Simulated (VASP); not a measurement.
Crystal: YAs4.

```
CELL_PARAMETERS angstrom
-3.28927 3.28927 3.28927
3.28927 -3.28927 3.28927
3.28927 3.28927 -3.28927
ATOMIC_POSITIONS crystal
Y 0.00000 0.00000 0.00000
As 0.50000 0.50000 0.50000
As 0.00000 0.00000 0.50000
As 0.00000 0.50000 0.00000
As 0.50000 0.00000 0.00000
```

```yaml
Program: VASP 6.6.1
Task: relaxation of cell and atoms
Functional: PBE
Potentials_or_basis: VASP PAW PBE potentials, release 64 (Y_sv, As)
Cutoff: 600 eV
k_mesh: 4 × 4 × 4
Occupations: gaussian, width 0.1 eV
Spin: no spin polarisation
```

At the start: pressure -3.6 GPa; volume 28.47 Å³/atom.

Task: How do energy, volume and symmetry change on relaxing?

Result: Over 3 steps the energy falls by 24.1 meV/atom and the volume is 26.44 Å³/atom (-7.1 %); space group Im-3m (No. 229, to 0.05 Å).

The path:
| step | energy change (eV) | largest force (eV/Å) | pressure (GPa) | volume (Å³) |
| --- | --- | --- | --- | --- |
| 1 | 0.0000 | 0.0000 | -3.56 | 142.35 |
| 2 | -0.1116 | 0.0000 | 1.13 | 129.71 |
| 3 | -0.1203 | 0.0000 | 0.01 | 132.20 |

Final structure:
```cif
data_structure
_symmetry_space_group_name_H-M 'P 1'
_symmetry_Int_Tables_number 1
_cell_length_a 5.5584
_cell_length_b 5.5584
_cell_length_c 5.5584
_cell_angle_alpha 109.471
_cell_angle_beta 109.471
_cell_angle_gamma 109.471
_cell_volume 132.20
loop_
_atom_site_label
_atom_site_type_symbol
_atom_site_fract_x
_atom_site_fract_y
_atom_site_fract_z
_atom_site_occupancy
Y1 Y 0.00000 0.00000 0.00000 1
As1 As 0.50000 0.50000 0.50000 1
As2 As 0.00000 0.00000 0.50000 1
As3 As 0.00000 0.50000 0.00000 1
As4 As 0.50000 0.00000 0.00000 1
```

Cost: the PBE cell relaxation behind this (5 atoms in its input) needed 81 s on one MPI rank of Intel Xeon 6975P-C (Granite Rapids). The command was `mpirun -np 1 vasp_std > vasp.out`. The host was shared, so the time is rough.

A closer look at the VASP input:

The output of the VASP run above holds a warning:

```
Your highest band is occupied at some k-points! Unless you are
performing a calculation for an insulator or semiconductor, without
unoccupied bands, you have included TOO FEW BANDS!! Please increase
the parameter NBANDS in file INCAR to ensure that the highest band
is unoccupied at all k-points. It is always recommended to include
a few unoccupied bands to accelerate the convergence of
molecular-dynamics runs (even for insulators or semiconductors),
since the presence of unoccupied bands improves wavefunction
prediction and helps to suppress 'band-crossings'.
```

With 19 bands the highest one wasn't always empty. A run without an empty band can't tell whether further states should be occupied, and if they should, its results are off.

So the calculation was run again with this line in the INCAR, and nothing else changed:

```
NBANDS = 27
```

The warning no longer appears.

|  | first run | second run |
| --- | --- | --- |
| energy per atom, σ → 0 (eV) | -5.0325 | -5.0412 |
| relaxed volume per atom (Å³) | 26.44 | 26.39 |
| relaxed length of the first cell vector (Å) | 5.558 | 5.555 |

With the change the energy per atom falls by 0.0087 eV. As far as this setting goes, the second run's values are the better ones. The other settings and the input cell are as before, and weren't tested.

Both runs used VASP 6.6.1, the later one in a build with local bug fixes that don't change this comparison. The second took 85 s on one core of an Intel Xeon 6975P-C, on a shared host.
